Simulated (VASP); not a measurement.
# Gd3InN (Pm-3m) in VASP: single point with PBEsol

Aim: the single point of Gd3InN with PBEsol.

Program: VASP 6.6.1. These are calculated values, not measurements. Logs are shortened: lines on timing, memory, paths and dates and some standing lists are left out, and cuts for length are marked.

**1. The cell of the first run**

Symmetry: Pm-3m, No. 221, cubic system. Conventional cell: a = 4.863 Å, b = 4.863 Å, c = 4.863 Å, α = 90.00°, β = 90.00°, γ = 90.00°. Gd (site symmetry 4/mmm) has 2 N at 2.43 Å within 3.2 Å. In (site symmetry m-3m) has 12 Gd at 3.44 Å and 8 N at 4.21 Å within 4.5 Å. Within 3.2 Å of N (site symmetry m-3m) lie 6 Gd at 2.43 Å.

**2. Single point, PBEsol, collinear spin, ferromagnetic start**

Contents of INCAR:

```
SYSTEM = Gd3InN
ALGO     = Normal         ! electronic algorithm
EDIFF    = 1E-6           ! SCF threshold, eV
ENCUT    = 600            ! plane-wave cutoff, eV
GGA      = PS             ! functional
GGA_COMPAT= .FALSE.      
ISIF     = 2              ! what is computed and relaxed
ISMEAR   = -1             ! smearing method
ISPIN    = 2              ! spin polarisation
LASPH    = .TRUE.         ! aspherical terms in the spheres
LCHARG   = .FALSE.        ! write CHGCAR
LMAXMIX  = 6              ! l up to which the mixer works
LORBIT   = 11             ! projections on sites
LREAL    = .FALSE.        ! projectors in reciprocal space
LWAVE    = .FALSE.        ! write WAVECAR
MAGMOM   = 7 7 7 0 0      ! initial moments
NBANDS   = 48             ! bands
NELM     = 200            ! most SCF steps
PREC     = Accurate       ! precision mode
SIGMA    = 0.15           ! smearing width, eV
```

Contents of KPOINTS:

```
k-points
0
G
  5 5 5
  0 0 0
```

Contents of POSCAR:

```
Gd3InN
1.0
    4.8627000000      0.0000000000      0.0000000000
    0.0000000000      4.8627000000      0.0000000000
    0.0000000000      0.0000000000      4.8627000000
Gd In N
3 1 1
Direct
    0.5000000000      0.5000000000      0.0000000000
    0.0000000000      0.5000000000      0.5000000000
    0.5000000000      0.0000000000      0.5000000000
    0.0000000000      0.0000000000      0.0000000000
    0.5000000000      0.5000000000      0.5000000000
```

Potentials or basis: VASP PAW PBE potentials, release 64 (Gd, In_d, N).

The run is started by

```
$ cat potpaw_PBE.64/Gd/POTCAR potpaw_PBE.64/In_d/POTCAR potpaw_PBE.64/N/POTCAR > POTCAR
$ mpirun -np 1 vasp_std > vasp.out
```

OUTCAR:

```text
SYSTEM = Gd3InN
   EDIFF = 1E-6
   ENCUT = 600
   GGA = PS
   ISIF = 2
   ISMEAR = -1
   ISPIN = 2
   LASPH = .TRUE.
   LORBIT = 11
   LREAL = .FALSE.
   NELM = 200
   PREC = Accurate

 ion  position               nearest neighbor table
   1  0.500  0.500  0.000-   5 2.43   5 2.43   4 3.44   2 3.44   2 3.44   3 3.44   3 3.44   3 3.44
                             4 3.44   3 3.44   2 3.44   4 3.44   2 3.44   4 3.44
   2  0.000  0.500  0.500-   5 2.43   5 2.43   4 3.44   1 3.44   1 3.44   4 3.44   3 3.44   4 3.44
                             4 3.44   1 3.44   3 3.44   3 3.44   1 3.44   3 3.44
   3  0.500  0.000  0.500-   5 2.43   5 2.43   4 3.44   1 3.44   1 3.44   4 3.44   1 3.44   2 3.44
                             2 3.44   1 3.44   2 3.44   4 3.44   4 3.44   2 3.44
   4  0.000  0.000  0.000-   1 3.44   2 3.44   3 3.44   2 3.44   3 3.44   1 3.44   2 3.44   2 3.44
                             1 3.44   3 3.44   3 3.44   1 3.44
   5  0.500  0.500  0.500-   1 2.43   2 2.43   3 2.43   1 2.43   3 2.43   2 2.43

  LATTYP: Found a simple cubic cell.
 ALAT       =     4.8627000000

  Lattice vectors:

 A1 = (   4.8627000000,   0.0000000000,   0.0000000000)
 A2 = (   0.0000000000,   4.8627000000,   0.0000000000)
 A3 = (   0.0000000000,   0.0000000000,   4.8627000000)

Analysis of symmetry for initial positions (statically):
=====================================================================
 Subroutine PRICEL returns:
 Original cell was already a primitive cell.

 Routine SETGRP: Setting up the symmetry group for a
 simple cubic supercell.

 Subroutine GETGRP returns: Found 48 space group operations
 (whereof 48 operations were pure point group operations)
 out of a pool of 48 trial point group operations.

The static configuration has the point symmetry O_h .

Analysis of symmetry for dynamics (positions and initial velocities):
=====================================================================
 Subroutine PRICEL returns:
 Original cell was already a primitive cell.

 Routine SETGRP: Setting up the symmetry group for a
 simple cubic supercell.

 Subroutine GETGRP returns: Found 48 space group operations
 (whereof 48 operations were pure point group operations)
 out of a pool of 48 trial point group operations.

The dynamic configuration has the point symmetry O_h .

Analysis of structural, dynamic, and magnetic symmetry:
=====================================================================
 Subroutine PRICEL returns:
 Original cell was already a primitive cell.

 Routine SETGRP: Setting up the symmetry group for a
 simple cubic supercell.

 Subroutine GETGRP returns: Found 48 space group operations
 (whereof 48 operations were pure point group operations)
 out of a pool of 48 trial point group operations.

The overall configuration has the point symmetry O_h .

 Subroutine INISYM returns: Found 48 space group operations
 (whereof 48 operations are pure point group operations),
 and found     1 'primitive' translations

----------------------------------------------------------------------------------------

                                     Primitive cell

  volume of cell :     114.9827

  direct lattice vectors                    reciprocal lattice vectors
     4.862700000  0.000000000  0.000000000     0.205647069  0.000000000  0.000000000
     0.000000000  4.862700000  0.000000000     0.000000000  0.205647069  0.000000000
     0.000000000  0.000000000  4.862700000     0.000000000  0.000000000  0.205647069

  length of vectors
     4.862700000  4.862700000  4.862700000     0.205647069  0.205647069  0.205647069

  position of ions in fractional coordinates (direct lattice)
     0.500000000  0.500000000  0.000000000
     0.000000000  0.500000000  0.500000000
     0.500000000  0.000000000  0.500000000
     0.000000000  0.000000000  0.000000000
     0.500000000  0.500000000  0.500000000

  ion indices of the primitive-cell ions
   primitive index   ion index
                 1           1
                 2           2
                 3           3
                 4           4
                 5           5

[... 31 lines left out ...]
  0.200000  0.200000  0.000000     12.000000
  0.400000  0.200000  0.000000     24.000000
  0.400000  0.400000  0.000000     12.000000
  0.200000  0.200000  0.200000      8.000000
  0.400000  0.200000  0.200000     24.000000
  0.400000  0.400000  0.200000     24.000000
  0.400000  0.400000  0.400000      8.000000
   k-points           NKPTS =     10   k-points in BZ     NKDIM =     10   number of bands    NBANDS=     48
   number of dos      NEDOS =    301   number of ions     NIONS =      5
   total plane-waves  NPLWV =  64000
   dimension x,y,z NGX =    40 NGY =   40 NGZ =   40
   dimension x,y,z NGXF=    80 NGYF=   80 NGZF=   80
   ions per type =               3   1   1
   NGX,Y,Z   is equivalent  to a cutoff of  13.68, 13.68, 13.68 a.u.
   NGXF,Y,Z  is equivalent  to a cutoff of  27.35, 27.35, 27.35 a.u.
 SYSTEM =  Gd3InN
   PREC   = accura    normal or accurate (medium, high low for compatibility)
   ISTART =      0    job   : 0-new  1-cont  2-samecut
   ICHARG =      2    charge: 1-file 2-atom 10-const
   ISPIN  =      2    spin polarized calculation?
   LNONCOLLINEAR =      F non collinear calculations
   LSORBIT =      F    spin-orbit coupling
   LASPH  =      T    aspherical Exc in radial PAW
   ENCUT  =  600.0 eV  44.10 Ry    6.64 a.u.   9.71  9.71  9.71*2*pi/ulx,y,z
   NELM   =    200;   NELMIN=  2; NELMDL= -5     # of ELM steps
   EDIFF  = 0.1E-05   stopping-criterion for ELM
   LREAL  =      F    real-space projection
   EDIFFG = 0.1E-04   stopping-criterion for IOM
   NSW    =      0    number of steps for IOM
   IBRION =     -1    ionic relax: 0-MD 1-quasi-New 2-CG
   NFREE  =      0    steps in history (QN), initial steepest desc. (CG)
   ISIF   =      2    stress and relaxation
   ISYM   =      2    0-nonsym 1-usesym 2-fastsym
   POTIM  = 0.5000    time-step for ionic-motion
   TEBEG  =    0.0;   TEEND  =   0.0 temperature during run
   PSTRESS=    0.0 pullay stress
   NELECT =      72.0000    total number of electrons
   NUPDOWN=      -1.0000    fix difference up-down
   EMIN   =  10.00;   EMAX   =-10.00  energy-range for DOS
   EFERMI =   0.00;   METHOD = LEGACY
   ISMEAR =    -1;   SIGMA  =   0.15  broadening in eV -4-tet -1-fermi 0-gaus
   EFERMI_NEDOS =   21; number of points for ismear=-14 and -15
   IALGO  =     38    algorithm
   IMIX   =      4    mixing-type and parameters
     AMIX     =   0.40;   BMIX     =  1.00
     AMIX_MAG =   1.60;   BMIX_MAG =  1.00
  volume/ion in A,a.u.               =      23.00       155.19
  Fermi-wavevector in a.u.,A,eV,Ry     =   1.400581  2.646714 26.689552  1.961627
  Thomas-Fermi vector in A             =   2.523527
   LORBIT       =     11    0 simple, 1 ext, 2 COOP (PROOUT), +10 PAW based schemes
   GGA     = PS    functional components
   LHFCALC =     F    Hartree Fock is set to
   AEXX    =    0.0000 exact exchange contribution
   IVDW    =     0    specifies the selected vdW correction
   LEPSILON=     F    determine dielectric tensor
   LRPA    =     F    only Hartree local field effects (RPA)
 spin polarized calculation
  energy-cutoff  :      600.00
  volume of cell :      114.98
 maximum number of plane-waves:      3887
 NGX is ok and might be reduce to    40
   NGX = 19   NGY = 19   NGZ = 19

 number of electron      72.0000019 magnetization      21.2438931

 Free energy of the ion-electron system (eV)
  ---------------------------------------------------
  ext. energy  EPLUGINS =         0.00000000
  ---------------------------------------------------
  free energy    TOTEN  =       -53.02199913 eV

  energy without entropy =      -52.74656690  energy(sigma->0) =      -52.88428301

 E-fermi :   4.6716     XC(G=0): -10.9290

 val. band max:        4.6661548435   @ k =   0.4000   0.0000   0.0000
 cond. band min:       4.8092924892   @ k =   0.4000   0.0000   0.0000
 fundamental gap:      0.1431376457
 Fermi energy:         4.6716307525

 spin component 1

 k-point     1 :       0.0000    0.0000    0.0000
  band No.  band energies     occupation
      1     -40.2997      1.00000
      2     -40.1792      1.00000
      3     -40.1792      1.00000
      4     -18.1104      1.00000
      5     -18.1104      1.00000
      6     -18.1104      1.00000
[... 499 lines left out ...]
     47       5.4795      0.00456
     48       5.4795      0.00456
 Fermi energy:         4.6716307525

 spin component 2

 k-point     1 :       0.0000    0.0000    0.0000
  band No.  band energies     occupation
      1     -37.2034      1.00000
      2     -37.0513      1.00000
      3     -37.0513      1.00000
      4     -15.9886      1.00000
      5     -15.9886      1.00000
      6     -15.9886      1.00000
[... 499 lines left out ...]
     47       6.2366      0.00003
     48       6.2366      0.00003

------------------------ aborting loop because EDIFF is reached ----------------------------------------

  FORCE on cell =-STRESS in cart. coord.  units (eV):
  Direction    XX          YY          ZZ          XY          YZ          ZX
  --------------------------------------------------------------------------------------
  -------------------------------------------------------------------------------------
  Total       -1.4322756     -1.4322756     -1.4322756      0.0000000     -0.0000000     -0.0000000
  in kB      -19.9574362    -19.9574362    -19.9574362      0.0000000     -0.0000000     -0.0000000
  external PRESSURE =     -19.9574362 kB  Pullay stress =       0.0000000 kB

 VOLUME and BASIS-vectors are now :
 -----------------------------------------------------------------------------
  energy-cutoff  :      600.00
  volume of cell :      114.98
      direct lattice vectors                 reciprocal lattice vectors
     4.862700000  0.000000000  0.000000000     0.205647069  0.000000000  0.000000000
     0.000000000  4.862700000  0.000000000     0.000000000  0.205647069  0.000000000
     0.000000000  0.000000000  4.862700000     0.000000000  0.000000000  0.205647069

 POSITION                                       TOTAL-FORCE (eV/Angst)
 -----------------------------------------------------------------------------------
      2.43135      2.43135      0.00000         0.000000      0.000000      0.000000
      0.00000      2.43135      2.43135         0.000000      0.000000      0.000000
      2.43135      0.00000      2.43135         0.000000      0.000000      0.000000
      0.00000      0.00000      0.00000         0.000000      0.000000      0.000000
      2.43135      2.43135      2.43135         0.000000      0.000000      0.000000
 -----------------------------------------------------------------------------------
    total drift:                                0.000000     -0.000000     -0.000000

  FREE ENERGIE OF THE ION-ELECTRON SYSTEM (eV)
  ---------------------------------------------------
  free  energy   TOTEN  =       -53.0219991281 eV

  energy  without entropy=      -52.7465668966  energy(sigma->0) =      -52.88428301

 total charge

# of ion       s       p       d       f       tot
--------------------------------------------------
    1        2.039   5.595   0.570   7.025  15.229
    2        2.039   5.595   0.570   7.025  15.229
    3        2.039   5.595   0.570   7.025  15.229
    4        0.863   0.820   9.808   0.000  11.491
    5        1.246   2.380   0.000   0.000   3.625
--------------------------------------------------
tot          8.226  19.984  11.517  21.076  60.803

 magnetization (x)

# of ion       s       p       d       f       tot
--------------------------------------------------
    1       -0.001  -0.065   0.116   6.765   6.815
    2       -0.001  -0.065   0.116   6.765   6.815
    3       -0.001  -0.065   0.116   6.765   6.815
    4       -0.022  -0.047   0.006   0.000  -0.063
    5       -0.008  -0.068   0.000   0.000  -0.077
--------------------------------------------------
tot         -0.033  -0.310   0.352  20.296  20.305
```

Run time: 7.8 min. Hardware: 1 thread of AMD EPYC 9R45 (Zen 5), shared host; peak memory 0.33 GiB.

What came out:

```
Free energy                                           : -53.0220 eV
Pressure                                              : -2.0 GPa
Net moment                                            : 21.24 μB per cell
Site moments                                          : Gd +6.82; In -0.06; N -0.08 μB
Valence electrons inside the program's atomic spheres : Gd 15.23; In 11.49; N 3.62
```

Levels at points of the mesh, in eV from the Fermi level:
Spin up:
| k point | band 43 | band 44 | band 45 | band 46 | band 47 | band 48 |
| --- | --- | --- | --- | --- | --- | --- |
| (0.00, 0.00, 0.00) | -1.64 | -1.20 | -1.20 | -0.97 | -0.97 | -0.97 |
Spin down:
```
           k point  band 21  band 22  band 23  band 24  band 25  band 26  band 27  band 28  band 29  band 30
(0.00, 0.00, 0.00)    -2.11    -2.11    -0.61    -0.61    -0.20    -0.20    -0.20     0.32     0.32     0.32
```

Caveat: the highest band isn't always empty, so the run may have too few bands; the PAW data sets were made with another functional, which shifts forces and pressure a little; spin-orbit coupling is left out, which moves the levels of the heavy elements; semilocal functionals describe open f shells poorly, which spoils levels, moments and volumes. The state reached can hang on the start; a lower one may exist.

Refining the calculation:

The output of the VASP run above holds a warning:

```
Your highest band is occupied at some k-points! Unless you are
performing a calculation for an insulator or semiconductor, without
unoccupied bands, you have included TOO FEW BANDS!! Please increase
the parameter NBANDS in file INCAR to ensure that the highest band
is unoccupied at all k-points. It is always recommended to include
a few unoccupied bands to accelerate the convergence of
molecular-dynamics runs (even for insulators or semiconductors),
since the presence of unoccupied bands improves wavefunction
prediction and helps to suppress 'band-crossings'.
```

With 48 bands the highest one wasn't always empty. A run without an empty band can't tell whether further states should be occupied, and if they should, its results are off.

The run was repeated with this line in the INCAR, all else as before:

```
NBANDS = 68
```

The warning no longer appears.

|  | first run | second run |
| --- | --- | --- |
| energy per atom, σ → 0 (eV) | -10.5769 | -10.5768 |
| pressure (GPa) | -2.00 | -1.96 |
| size of the cell's net moment (μB) | 21.24 | 21.25 |

Here the values hardly move, which could only be known by checking.

Both runs used VASP 6.6.1, the later one in a build with local bug fixes. The second took 14 min on one core of an Intel Xeon Platinum 8375C, on a shared host.
